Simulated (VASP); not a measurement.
Computed results, one entry a study.

2 units of ZrO2 (111) on Pb(111) in VASP. The cell holds 10 atoms: 4 Pb, 4 O and 2 Zr. Cell: a = 3.585 Å, b = 3.585 Å, c = 32.582 Å, α = 90.0°, β = 90.0°, γ = 120.0°. Vacuum lies along c. The calculation used PBE with D3(BJ); plane waves and PAW (Pb, O, Zr_sv) (and 1 further level or step) in VASP 6.6.1, with PAW datasets (Pb, O, Zr_sv), PAW release PBE 64, 12×12×1 k-mesh, ENCUT 400 eV, ISMEAR -1, SIGMA 0.1 eV in one of its runs. The work function of the slab is 4.18 eV and the polarisability per area of the slab or monolayer is 1.35 Å. The work function is 4.18 eV at the upper face and 3.92 eV at the lower. The atom that ends on top (O) moved outwards by 0.45 Å, counted from the mean of all atoms. Values taken over the cell's volume include its vacuum. Spin-orbit coupling is left out, which matters for the heavy elements here. The cell in the plane was kept as given and was not relaxed here.

```
Pb O Zr
1.0
     3.58503    0.00000    0.00000
    -1.79252    3.10473    0.00000
     0.00000    0.00000   32.58247
Pb O Zr
4 4 2
Direct
  0.00000 0.00000 0.25958
  0.66667 0.33333 0.34372
  0.33333 0.66667 0.43103
  0.00000 0.00000 0.51259
  0.33333 0.66667 0.60025
  0.66667 0.33333 0.64773
  0.00000 0.00000 0.68970
  0.33333 0.66667 0.73750
  0.00000 0.00000 0.62460
  0.66667 0.33333 0.71288
```

Measured cost of this study's runs, whether or not they are used above (VASP, PBE+D3(BJ), ZrPb2O2, 10 atoms, k-mesh 12×12×1, cutoff 400 eV), all on 4 MPI ranks of Intel Xeon 6975P-C (Granite Rapids), shared host:

| run | runs | wall time |
| --- | --- | --- |
| relaxation of atoms | 1 | 2.1 min |
| SCF, bands and DOS | 1 | 2.9 min |
| SCF | 2 | 87 to 95 s each |

Unfinished runs aren't counted, among them the first leg of a relaxation that had to be continued: 17 min for ZrPb2O2.

[Lines on the potential files, build, host, timing and source positions are cut from VASP's logs without a mark.]

[Logs are printed without paths, hosts, clocks, repeated set-up lines and the standing remarks that a program may print on its own settings, such as how far it seeks lower states.]

[Hosts, paths, dates, database ids (printed as entryN), source tags and the programs' standing remarks are cut or masked in the printed files.]

[In band tables of VASP the shares of atoms and orbitals are scaled to a sum of 1 inside the atoms' spheres.]

[Runs that stopped without an error message from VASP are left out.]
